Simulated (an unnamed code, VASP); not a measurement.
# W2N in two plane-wave programs

Aim: how closely do two programs agree when they are given the same cell, functional and k mesh? The cell is taken from a series of runs on this material, whose earlier steps may have relaxed, scaled, displaced or heated it; both programs get it as it stands.

Method: plane waves, with VASP 6.6.1 beside it; PBE, in the unnamed code.

### Step 1. Set-up

The cell holds 3 atoms: 1 N and 2 W. Cell: a = 2.863 Å, b = 2.863 Å, c = 29.624 Å, α = 90.0°, β = 90.0°, γ = 120.0°. Vacuum lies along c.

### Step 2. VASP: zone-centre phonons, PBE

Second derivatives magnify differences that forces hide, and they need a tight electronic threshold.

Lines of VASP's logs that name or quote its potential files are left out.

INCAR reads:

```
SYSTEM = W2N
PREC = Accurate
ENCUT = 600
EDIFF = 1E-08
NELM = 120
ISMEAR = 1
SIGMA = 0.2
LREAL = .FALSE.
ALGO = Normal
GGA = PE
NBANDS = 14
LASPH = .TRUE.
LORBIT = 11
LWAVE = .FALSE.
LCHARG = .FALSE.
ISIF = 2
LDIPOL = .TRUE.
IDIPOL = 3
DIPOL = 0.5 0.5 0.338
LVHAR = .TRUE.
IBRION = 8
GGA_COMPAT = .FALSE.
NELMDL = -8
KPAR = 2
```

POSCAR reads:

```
W2N
1.0
    2.8630638330      0.0000000000      0.0000000000
   -1.4315319165      2.4794860121      0.0000000000
    0.0000000000      0.0000000000     29.6237063742
N W
1 2
Direct
    0.0000000000      0.0000000000      0.3375674831
    0.3333333333      0.6666666667      0.3842427258
    0.6666666667      0.3333333333      0.2908922404
```

KPOINTS reads:

```
Automatic mesh
0
Gamma
18 18 1
0 0 0
```

The projector-augmented-wave data sets are N and W (PBE family, release 64).

Started as:

```
> mpirun -np 2 vasp_std
```

Numbers of over 12 decimals in the logs are rounded to 6 here.

Log:

```text
[banner, memory and clock lines left out]
running    2 mpi-ranks, on    1 nodes
 distrk:  each k-point on    1 cores,    2 groups
 distr:  one band on    1 cores,    1 groups

 POSCAR found type information on POSCAR N W
 POSCAR found :  2 types and       3 ions
 LDA part: xc-table for (Slater+PW92), standard interpolation
 POSCAR, INCAR and KPOINTS ok, starting setup
 FFT: planning ... GRIDC
 FFT: planning ... GRID_SOFT
 FFT: planning ... GRID
 WAVECAR not read
 entering main loop
       N       E                     dE             d eps       ncg     rms          rms(c)
DAV:   1     0.125328967731E+03    0.12533E+03   -0.58836E+03  1036   0.956E+02
DAV:   2    -0.170247610155E+02   -0.14235E+03   -0.13521E+03  1868   0.190E+02
DAV:   3    -0.344890851036E+02   -0.17464E+02   -0.17034E+02  1444   0.826E+01
DAV:   4    -0.351088752328E+02   -0.61979E+00   -0.61175E+00  1508   0.178E+01
DAV:   5    -0.351280989359E+02   -0.19224E-01   -0.19198E-01  1482   0.258E+00
DAV:   6    -0.351288152811E+02   -0.71635E-03   -0.71615E-03  1622   0.406E-01
DAV:   7    -0.351288245500E+02   -0.92689E-05   -0.92685E-05  1490   0.416E-02
DAV:   8    -0.351288247153E+02   -0.16538E-06   -0.16555E-06  1612   0.449E-03    0.319E+01
DAV:   9    -0.318469426463E+02    0.32819E+01   -0.16016E+01  1524   0.284E+01    0.122E+01
DAV:  10    -0.314789825016E+02    0.36796E+00   -0.26657E+00  1384   0.128E+01    0.724E+00
DAV:  11    -0.313798906458E+02    0.99092E-01   -0.51197E-01  1474   0.577E+00    0.970E-01
DAV:  12    -0.313707075450E+02    0.91831E-02   -0.47003E-02  1298   0.162E+00    0.624E-01
DAV:  13    -0.313701078104E+02    0.59973E-03   -0.42695E-03  1448   0.458E-01    0.761E-02
DAV:  14    -0.313699885719E+02    0.11924E-03   -0.36523E-04  1314   0.149E-01    0.320E-02
[...]
DAV:  22    -0.313700712579E+02   -0.60401E-05   -0.28429E-07  1152   0.138E-03    0.323E-04
DAV:  23    -0.313700730240E+02   -0.17661E-05   -0.27272E-08  1006   0.500E-04    0.108E-04
DAV:  24    -0.313700747807E+02   -0.17567E-05   -0.53514E-08  1008   0.526E-04    0.966E-05
DAV:  25    -0.313700751813E+02   -0.40055E-06   -0.79948E-09   942   0.252E-04    0.141E-04
DAV:  26    -0.313700753331E+02   -0.15186E-06   -0.20811E-09   808   0.142E-04    0.177E-05
DAV:  27    -0.313700753596E+02   -0.26495E-07   -0.28165E-10   620   0.651E-05    0.562E-06
DAV:  28    -0.313700753800E+02   -0.20346E-07   -0.29676E-10   656   0.493E-05    0.742E-06
DAV:  29    -0.313700753821E+02   -0.20948E-08   -0.16337E-11   590   0.221E-05
   1 F= -.31370075E+02 E0= -.31371438E+02  d E =0.408685E-02
 Linear response reoptimize wavefunctions to high precision
DAV:   1    -0.313700753838E+02   -0.17690E-08    0.11138E-11   746   0.143E-05
DAV:   2    -0.313700753838E+02   -0.72760E-11    0.26217E-11   590   0.583E-06
 Linear response DOF=           4
 Linear response progress:
  Degree of freedom:   1/  4
       N       E                     dE             d eps       ncg     rms          rms(c)
RMM:   1    -0.223608116401E+00   -0.22361E+00    0.22699E-01  5837   0.321E+00
RMM:   2    -0.226334772739E+00   -0.27267E-02   -0.10152E-02  4164   0.702E-01    0.266E-01
RMM:   3    -0.227456822467E+00   -0.11220E-02   -0.13631E-03  4272   0.212E-01    0.146E-01
RMM:   4    -0.229103869577E+00   -0.16470E-02   -0.59992E-04  3898   0.157E-01    0.266E-02
RMM:   5    -0.229027280037E+00    0.76590E-04   -0.42834E-05  4610   0.424E-02    0.462E-03
RMM:   6    -0.228978983920E+00    0.48296E-04   -0.26106E-06  4661   0.889E-03    0.105E-03
RMM:   7    -0.228966091167E+00    0.12893E-04   -0.48045E-07  4796   0.189E-03    0.478E-04
RMM:   8    -0.228965507657E+00    0.58351E-06   -0.36266E-08  4857   0.549E-04    0.126E-04
RMM:   9    -0.228965814469E+00   -0.30681E-06    0.85865E-09  4922   0.196E-04    0.514E-05
RMM:  10    -0.228965718245E+00    0.96224E-07   -0.11687E-08  4934   0.702E-05    0.139E-05
RMM:  11    -0.228965670166E+00    0.48079E-07   -0.84699E-10  4737   0.369E-05    0.547E-06
RMM:  12    -0.228965735515E+00   -0.65349E-07   -0.80612E-09  4826   0.212E-05    0.132E-06
RMM:  13    -0.228965739434E+00   -0.39196E-08    0.33004E-09  4922   0.133E-05    0.754E-07
 first order change of Fermi-energy  -0.69823E-02
 force on displaced ion       1 direction 1 :  -3.370   0.000   0.000
 Linear response progress:
  Degree of freedom:   2/  4
       N       E                     dE             d eps       ncg     rms          rms(c)
RMM:   1    -0.281016675138E+00   -0.28102E+00    0.15441E-01  2679   0.352E+00
RMM:   2    -0.286435955919E+00   -0.54193E-02   -0.14338E-02  1630   0.894E-01    0.907E-01
RMM:   3    -0.499481663386E+00   -0.21305E+00   -0.22507E-01  2274   0.180E+00    0.228E+00
RMM:   4    -0.266301101785E+00    0.23318E+00   -0.13240E-01  2142   0.150E+00    0.388E-01
RMM:   5    -0.267313289143E+00   -0.10122E-02   -0.32357E-03  1724   0.301E-01    0.145E-01
RMM:   6    -0.267086477201E+00    0.22681E-03   -0.30919E-04  1598   0.101E-01    0.177E-02
RMM:   7    -0.266948763195E+00    0.13771E-03   -0.45249E-05  1815   0.238E-02    0.787E-03
RMM:   8    -0.266927426455E+00    0.21337E-04   -0.55812E-06  1782   0.862E-03    0.402E-03
RMM:   9    -0.266945101715E+00   -0.17675E-04   -0.17237E-06  1920   0.383E-03    0.138E-03
RMM:  10    -0.266970311943E+00   -0.25210E-04    0.30003E-07  1760   0.339E-03    0.716E-04
RMM:  11    -0.266978628739E+00   -0.83168E-05    0.57993E-07  1910   0.205E-03    0.344E-04
RMM:  12    -0.266979094180E+00   -0.46544E-06    0.23449E-07  1899   0.137E-03    0.214E-04
RMM:  13    -0.266976937348E+00    0.21568E-05    0.31819E-08  1930   0.919E-04    0.140E-04
RMM:  14    -0.266975457858E+00    0.14795E-05    0.48866E-07  1888   0.482E-04    0.733E-05
RMM:  15    -0.266973791211E+00    0.16666E-05   -0.97938E-08  1893   0.376E-04    0.305E-05
RMM:  16    -0.266972870348E+00    0.92086E-06    0.27053E-07  1871   0.191E-04    0.249E-05
RMM:  17    -0.266972493621E+00    0.37673E-06   -0.52119E-08  1830   0.997E-05    0.614E-06
RMM:  18    -0.266972495090E+00   -0.14687E-08   -0.10905E-07  1878   0.489E-05    0.720E-06
RMM:  19    -0.266972538599E+00   -0.43510E-07   -0.25044E-09  1744   0.423E-05    0.717E-06
RMM:  20    -0.266972627145E+00   -0.88545E-07   -0.20150E-08  1744   0.196E-05    0.419E-06
RMM:  21    -0.266972796026E+00   -0.16888E-06    0.53889E-09  1599   0.211E-05    0.250E-06
RMM:  22    -0.266972860799E+00   -0.64773E-07    0.42134E-09  1737   0.139E-05    0.835E-07
RMM:  23    -0.266972887474E+00   -0.26674E-07    0.58238E-09  1667   0.124E-05    0.220E-07
RMM:  24    -0.266972885052E+00    0.24218E-08    0.44987E-09   999   0.103E-05    0.131E-07
 first order change of Fermi-energy   0.58764E-02
 force on displaced ion       1 direction 3 :   0.000  -0.000 -16.121
 Linear response progress:
  Degree of freedom:   3/  4
       N       E                     dE             d eps       ncg     rms          rms(c)
RMM:   1    -0.110167441784E+00   -0.11017E+00   -0.98934E-02  7805   0.201E+00
RMM:   2    -0.107595940291E+00    0.25715E-02   -0.47346E-03  7064   0.436E-01    0.202E-01
RMM:   3    -0.106612797214E+00    0.98314E-03   -0.71587E-04  7625   0.134E-01    0.120E-01
RMM:   4    -0.106037913667E+00    0.57488E-03   -0.61674E-04  7412   0.149E-01    0.178E-02
RMM:   5    -0.106060659783E+00   -0.22746E-04   -0.41194E-05  8459   0.228E-02    0.919E-03
RMM:   6    -0.106060259868E+00    0.39991E-06   -0.55680E-06  8211   0.977E-03    0.535E-03
RMM:   7    -0.106061382397E+00   -0.11225E-05   -0.63055E-07  7942   0.406E-03    0.947E-04
RMM:   8    -0.106060591585E+00    0.79081E-06    0.68918E-08  8952   0.141E-03    0.235E-04
RMM:   9    -0.106060186012E+00    0.40557E-06   -0.36697E-08  9001   0.362E-04    0.967E-05
RMM:  10    -0.106060007439E+00    0.17857E-06    0.32598E-08  8792   0.145E-04    0.229E-05
RMM:  11    -0.106059994534E+00    0.12905E-07   -0.11638E-08  9212   0.545E-05    0.765E-06
RMM:  12    -0.106060003697E+00   -0.91634E-08   -0.11267E-08  8791   0.233E-05    0.320E-06
 first order change of Fermi-energy   0.15339E-03
 force on displaced ion       2 direction 1 :  -3.259   0.002   0.001
 Linear response progress:
  Degree of freedom:   4/  4
       N       E                     dE             d eps       ncg     rms          rms(c)
RMM:   1    -0.181229809518E+00   -0.18123E+00   -0.30184E-02  2694   0.275E+00
RMM:   2    -0.175923884400E+00    0.53059E-02   -0.11089E-02  1650   0.986E-01    0.870E-01
RMM:   3    -0.479050894206E+00   -0.30313E+00   -0.32192E-01  2357   0.217E+00    0.283E+00
RMM:   4    -0.147231224178E+00    0.33182E+00   -0.15204E-01  2083   0.160E+00    0.343E-01
RMM:   5    -0.146762586380E+00    0.46864E-03   -0.47325E-03  1870   0.317E-01    0.779E-02
RMM:   6    -0.146975827108E+00   -0.21324E-03   -0.19644E-04  1744   0.745E-02    0.271E-02
RMM:   7    -0.147073836725E+00   -0.98010E-04   -0.17643E-05  1846   0.255E-02    0.122E-02
RMM:   8    -0.147125978253E+00   -0.52142E-04   -0.79740E-06  1901   0.100E-02    0.465E-03
RMM:   9    -0.147161942337E+00   -0.35964E-04   -0.43932E-06  1911   0.460E-03    0.264E-03
RMM:  10    -0.147216663707E+00   -0.54721E-04   -0.42984E-06  1849   0.451E-03    0.106E-03
RMM:  11    -0.147224884489E+00   -0.82208E-05   -0.10911E-06  1921   0.224E-03    0.471E-04
RMM:  12    -0.147239697422E+00   -0.14813E-04   -0.16358E-06  1848   0.202E-03    0.257E-04
RMM:  13    -0.147239071796E+00    0.62563E-06   -0.16579E-06  1935   0.116E-03    0.169E-04
RMM:  14    -0.147236292314E+00    0.27795E-05   -0.99760E-07  1906   0.940E-04    0.758E-05
[...]
RMM:  18    -0.147233321857E+00    0.13328E-06    0.38204E-08  1829   0.726E-05    0.891E-06
RMM:  19    -0.147233360023E+00   -0.38167E-07    0.35783E-08  1877   0.431E-05    0.708E-06
RMM:  20    -0.147233454750E+00   -0.94726E-07    0.33581E-08  1811   0.293E-05    0.662E-06
RMM:  21    -0.147233664342E+00   -0.20959E-06   -0.40840E-09  1717   0.216E-05    0.441E-06
RMM:  22    -0.147233857760E+00   -0.19342E-06   -0.11251E-08  1708   0.175E-05    0.200E-06
RMM:  23    -0.147233923289E+00   -0.65530E-07   -0.98161E-09  1761   0.122E-05    0.657E-07
RMM:  24    -0.147233951040E+00   -0.27750E-07   -0.81577E-09  1617   0.102E-05    0.239E-07
RMM:  25    -0.147233948082E+00    0.29576E-08   -0.22823E-09   906   0.845E-06    0.146E-07
 first order change of Fermi-energy  -0.64288E+00
 force on displaced ion       2 direction 3 :  -0.000   0.000 -12.991
 Linear response finished
```

OUTCAR, selected parts (step 2):

```text
ion  position               nearest neighbor table
   1  0.000  0.000  0.338-   2 2.16   3 2.16   2 2.16   3 2.16   2 2.16   3 2.16
   2  0.333  0.667  0.384-   1 2.16   1 2.16   1 2.16   3 3.22   3 3.22   3 3.22
   3  0.667  0.333  0.291-   1 2.16   1 2.16   1 2.16   2 3.22   2 3.22   2 3.22

  LATTYP: Found a hexagonal cell.
 ALAT       =     2.8630638330
 C/A-ratio  =    10.3468550134

 Subroutine GETGRP returns: Found 12 space group operations
 (whereof  6 operations were pure point group operations)

The static configuration has the point symmetry C_3v.
 The point group associated with its full space group is D_3d.

 Found     37 irreducible k-points:

   k-points           NKPTS =     37   k-points in BZ     NKDIM =     37   number of bands    NBANDS=     14

   dimension x,y,z NGX =    24 NGY =   24 NGZ =  240
   dimension x,y,z NGXF=    48 NGYF=   48 NGZF=  480

   ENCUT  =  600.0 eV  44.10 Ry    6.64 a.u.   5.72  5.72 59.17*2*pi/ulx,y,z

   NELECT =      17.0000    total number of electrons

 k-points in reciprocal lattice and weights: Automatic mesh
   0.00000000  0.00000000  0.00000000       0.003
   0.05555556 -0.00000000  0.00000000       0.019
   0.11111111 -0.00000000  0.00000000       0.019
   0.16666667 -0.00000000  0.00000000       0.019
   0.22222222 -0.00000000  0.00000000       0.019
   0.27777778  0.00000000  0.00000000       0.019
   0.33333333 -0.00000000  0.00000000       0.019
   0.38888889 -0.00000000  0.00000000       0.019
   0.44444444 -0.00000000  0.00000000       0.019
[...]
0.33333333  0.27777778  0.00000000       0.037
   0.33333333  0.33333333  0.00000000       0.006

 dipolmoment           0.000000      0.000000     -0.000000 electrons x Angstroem

 average (electrostatic) potential at core
       1 -73.7060       2 -49.2476       3 -49.2476

  Total       -3.8298085     -3.8298085     -0.1521163      0.0000000      0.0000000     -0.0000000
  in kB      -29.1780023    -29.1780023     -1.1589223      0.0000000      0.0000000     -0.0000000
  external PRESSURE =     -19.8383090 kB  Pullay stress =       0.0000000 kB

  energy-cutoff  :      600.00
  volume of cell :      210.30
      direct lattice vectors                 reciprocal lattice vectors
     2.863063833  0.000000000  0.000000000     0.349276180  0.201654697  0.000000000
    -1.431531917  2.479486012  0.000000000     0.000000000  0.403309394  0.000000000
     0.000000000  0.000000000 29.623706374     0.000000000  0.000000000  0.033756748

 POSITION                                       TOTAL-FORCE (eV/Angst)
 -----------------------------------------------------------------------------------
      0.00000      0.00000     10.00000         0.000000     -0.000000      0.000000
     -0.00000      1.65299     11.38269         0.000000     -0.000000     -0.042426
      1.43153      0.82650      8.61731        -0.000000      0.000000      0.042426
 -----------------------------------------------------------------------------------
    total drift:                               -0.000000      0.000000     -0.000005

 Eigenvectors and eigenvalues of the dynamical matrix
 ----------------------------------------------------

   1 f  =   17.318695 THz   108.816571 2PiTHz  577.689488 cm-1    71.624336 meV
             X         Y         Z           dx          dy          dz
      0.000000  0.000000 10.000000     0.000000   -0.000000    0.968713
     -0.000000  1.652991 11.382694     0.000000   -0.000000   -0.175493
      1.431532  0.826495  8.617306    -0.000000    0.000000   -0.175493

   2 f  =    7.814580 THz    49.100456 2PiTHz  260.666339 cm-1    32.318493 meV
             X         Y         Z           dx          dy          dz
      0.000000  0.000000 10.000000     0.000000   -0.981440    0.000000
     -0.000000  1.652991 11.382694    -0.000000    0.135603    0.000000
      1.431532  0.826495  8.617306    -0.000000    0.135603    0.000000

   3 f  =    7.814580 THz    49.100456 2PiTHz  260.666339 cm-1    32.318493 meV
             X         Y         Z           dx          dy          dz
      0.000000  0.000000 10.000000     0.981440    0.000000   -0.000000
     -0.000000  1.652991 11.382694    -0.135603   -0.000000   -0.000000
      1.431532  0.826495  8.617306    -0.135603   -0.000000    0.000000

   4 f  =    4.125057 THz    25.918496 2PiTHz  137.597081 cm-1    17.059856 meV
             X         Y         Z           dx          dy          dz
      0.000000  0.000000 10.000000    -0.000000   -0.000000    0.000000
     -0.000000  1.652991 11.382694     0.000000    0.000000   -0.707107
      1.431532  0.826495  8.617306    -0.000000   -0.000000    0.707107

   5 f  =    2.533728 THz    15.919881 2PiTHz   84.516058 cm-1    10.478651 meV
             X         Y         Z           dx          dy          dz
      0.000000  0.000000 10.000000    -0.000000    0.000000   -0.000000
     -0.000000  1.652991 11.382694     0.000004    0.707107   -0.000000
      1.431532  0.826495  8.617306    -0.000004   -0.707107   -0.000000

   6 f  =    2.533728 THz    15.919881 2PiTHz   84.516058 cm-1    10.478651 meV
             X         Y         Z           dx          dy          dz
      0.000000  0.000000 10.000000    -0.000000   -0.000000   -0.000000
     -0.000000  1.652991 11.382694     0.707107   -0.000004   -0.000000
      1.431532  0.826495  8.617306    -0.707107    0.000004   -0.000000

   7 f/i=    0.001993 THz     0.012520 2PiTHz    0.066467 cm-1     0.008241 meV
             X         Y         Z           dx          dy          dz
      0.000000  0.000000 10.000000     0.191771    0.000608    0.000000
     -0.000000  1.652991 11.382694     0.693979    0.002199    0.000000
      1.431532  0.826495  8.617306     0.693979    0.002199    0.000000

   8 f/i=    0.001993 THz     0.012520 2PiTHz    0.066467 cm-1     0.008241 meV
             X         Y         Z           dx          dy          dz
      0.000000  0.000000 10.000000     0.000608   -0.191771   -0.000000
     -0.000000  1.652991 11.382694     0.002199   -0.693979   -0.000000
      1.431532  0.826495  8.617306     0.002199   -0.693979   -0.000000

   9 f/i=    1.007236 THz     6.328651 2PiTHz   33.597782 cm-1     4.165592 meV
             X         Y         Z           dx          dy          dz
      0.000000  0.000000 10.000000     0.000000    0.000000   -0.248185
     -0.000000  1.652991 11.382694     0.000000    0.000000   -0.684983
      1.431532  0.826495  8.617306     0.000000    0.000000   -0.684983

 ELASTIC MODULI CONTR FROM IONIC RELAXATION (kBar)
 Direction    XX          YY          ZZ          XY          YZ          ZX
 --------------------------------------------------------------------------------
 XX        -404.3299   -315.2722   -367.6666     -0.0000     37.3098      0.0000
 YY        -315.2722   -404.3299   -367.6666      0.0000    -37.3098     -0.0000
 ZZ        -367.6666   -367.6666   -375.7042     -0.0000     -0.0000      0.0000
 XY          -0.0000      0.0000     -0.0000    -44.5289      0.0000     66.1954
 YZ          37.3098    -37.3098     -0.0000      0.0000    -31.2611     -0.0000
 ZX           0.0000     -0.0000      0.0000     66.1954     -0.0000    -98.4043
 --------------------------------------------------------------------------------

 vacuum level on the upper side and lower side of the slab         2.509         2.509
```

This run has no spin polarisation, so a moment on W, if there is one, isn't seen. Its electron count is odd, so without a moment it is a metal by construction. Energies printed during the response cycles are not total energies of the cell. The data set W keeps the semicore shell frozen, which is cheaper and a little less accurate.

### Correction: the dipole correction in a response run

The input of VASP's phonon run in step 2 combines linear response (IBRION = 8) with the dipole correction (LDIPOL). VASP doesn't warn of that, but in this version the combination can spoil the modes that move atoms along the normal. The modes show it: a free slab can be moved in any direction at no cost, so three of them must be zero, yet only two lie within 10 cm⁻¹ of zero.

The rerun leaves the dipole correction out. Changes to INCAR:

```diff
-LDIPOL = .TRUE.
-IDIPOL = 3
-DIPOL = 0.5 0.5 0.338
-LVHAR = .TRUE.
-KPAR = 2
+KPAR = 4
```

KPAR shares the k points among the ranks. The runs of the test:

| run | LDIPOL |
| --- | --- |
| first run | on |
| rerun | off |
| finite displacements | on |

The modes in cm⁻¹, with imaginary ones negative and each column sorted, so that a row need not be the same vibration throughout:

| no. | first run | rerun | finite displacements |
| --- | --- | --- | --- |
| 1 | -33.6 | -0.3 | -0.2 |
| 2 | -0.1 | -0.1 | -0.2 |
| 3 | -0.1 | -0.1 | 0.0 |
| 4 | 84.5 | 84.5 | 84.4 |
| 5 | 84.5 | 84.5 | 84.4 |
| 6 | 137.6 | 137.4 | 137.5 |
| 7 | 260.7 | 260.7 | 259.4 |
| 8 | 260.7 | 260.7 | 259.4 |
| 9 | 577.7 | 620.4 | 620.6 |

Finite displacements (IBRION = 6) are an independent check, and do work with the dipole correction. Row by row, the rerun and that check differ by at most 1.3 cm⁻¹. The first run was on 2 MPI ranks of AMD EPYC 9R45 (Zen 5), shared host. The new runs used another build of VASP 6.6.1, on 4 MPI ranks of AMD EPYC (Zen 4) in a virtual machine, shared host.

Row by row, the first run and the rerun differ most at no. 1 (-33.6 against -0.3 cm⁻¹) and no. 9 (577.7 against 620.4 cm⁻¹). The new values replace the first ones. The other numbers above are still those of the first settings.

[end of part 1 of 2]

[Lines on the potential files, build, host, timing and source positions are cut from VASP's logs without a mark.]

[Logs are printed without paths, hosts, clocks, repeated set-up lines and the standing remarks that a program may print on its own settings, such as how far it seeks lower states.]

[Hosts, paths, dates, database ids (printed as entryN), source tags and the programs' standing remarks are cut or masked in the printed files.]

[VASP runs that did not converge can be left out without a line of their own.]
